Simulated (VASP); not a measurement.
B5W:

```
CELL_PARAMETERS angstrom
4.01197 0.00000 0.00000
0.00000 4.01197 0.00000
0.00000 0.00000 4.20006
ATOMIC_POSITIONS crystal
B 0.50000 0.50000 0.66544
B 0.50000 0.50000 0.33456
B 0.50000 0.00000 0.50000
B 0.00000 0.50000 0.50000
B 0.50000 0.50000 0.00000
W 0.00000 0.00000 0.00000
```

```yaml
Program: VASP 6.6.1
Task: relaxation of cell and atoms
Functional: PBE
Potentials_or_basis: VASP PAW PBE potentials, release 64 (B, W_sv)
Cutoff: 600 eV
k_mesh: 4 × 4 × 4
Occupations: gaussian, width 0.1 eV
Spin: no spin polarisation
```

At the start: pressure -4.0 GPa; volume 11.27 Å³/atom.

Q: Where does the relaxation end?

A: Over 11 steps the energy falls by 1184.2 meV/atom and the volume is 8.77 Å³/atom (-22.2 %); space group P4/mmm (No. 123, to 0.05 Å).

Step by step:
| step | energy change (eV) | largest force (eV/Å) | pressure (GPa) | volume (Å³) |
| --- | --- | --- | --- | --- |
| 1 | 0.0000 | 1.2225 | -4.02 | 67.60 |
| 2 | -4.1057 | 1.3953 | -27.18 | 63.43 |
| 3 | -5.0913 | 0.4188 | -27.04 | 60.26 |
| 4 | -7.0821 | 0.4519 | 1.06 | 52.35 |
| 5 | -5.8086 | 0.7697 | 36.18 | 47.96 |
| 6 | -7.0928 | 0.3024 | 3.58 | 51.91 |
| 7 | -7.0720 | 0.2062 | 6.42 | 51.47 |
| 8 | -7.0178 | 0.0617 | -10.15 | 54.96 |
| 9 | -7.1042 | 0.0793 | -0.36 | 52.75 |
| 10 | -7.1042 | 0.0813 | -0.23 | 52.72 |
| 11 | -7.1050 | 0.0295 | 0.07 | 52.61 |

Final structure:
```
B W
1.0
     2.95751    0.00000    0.00000
     0.00000    2.95751    0.00000
     0.00000    0.00000    6.01501
B W
5 1
Direct
  0.50000 0.50000 0.70049
  0.50000 0.50000 0.29951
  0.50000 0.00000 0.50000
  0.00000 0.50000 0.50000
  0.50000 0.50000 0.00000
  0.00000 0.00000 0.00000
```

Caveat: the k points lie up to 0.53 Å⁻¹ apart in the final cell; the volume moved by over 15 % at a fixed basis, so the end points are rough.

Timing: the PBE cell relaxation behind this (6 atoms in its input) took 2 min of wall time on one MPI rank of Intel Xeon 6975P-C (Granite Rapids). Launch command: `mpirun -np 1 vasp_std > vasp.out`. The host was shared with other jobs.

A second look at the settings:

There is a warning in the output of the VASP run above:

```
Your highest band is occupied at some k-points! Unless you are
performing a calculation for an insulator or semiconductor, without
unoccupied bands, you have included TOO FEW BANDS!! Please increase
the parameter NBANDS in file INCAR to ensure that the highest band
is unoccupied at all k-points. It is always recommended to include
a few unoccupied bands to accelerate the convergence of
molecular-dynamics runs (even for insulators or semiconductors),
since the presence of unoccupied bands improves wavefunction
prediction and helps to suppress 'band-crossings'.
```

With 18 bands the highest one wasn't always empty. A run without an empty band can't tell whether further states should be occupied, and if they should, its results are off.

So the calculation was run again with this line in the INCAR, and nothing else changed:

```
NBANDS = 26
```

The warning no longer appears.

|  | first run | second run |
| --- | --- | --- |
| relaxed volume per atom (Å³) | 8.77 | 8.77 |
| relaxed length of the first cell vector (Å) | 2.958 | 2.959 |
| relaxed length of the third cell vector (Å) | 6.015 | 6.010 |

Here the values hardly move, which could only be known by checking.

Both runs used VASP 6.6.1, the later one in a build with local bug fixes. The second took 134 s on one core of an Intel Xeon 6975P-C, on a shared host.
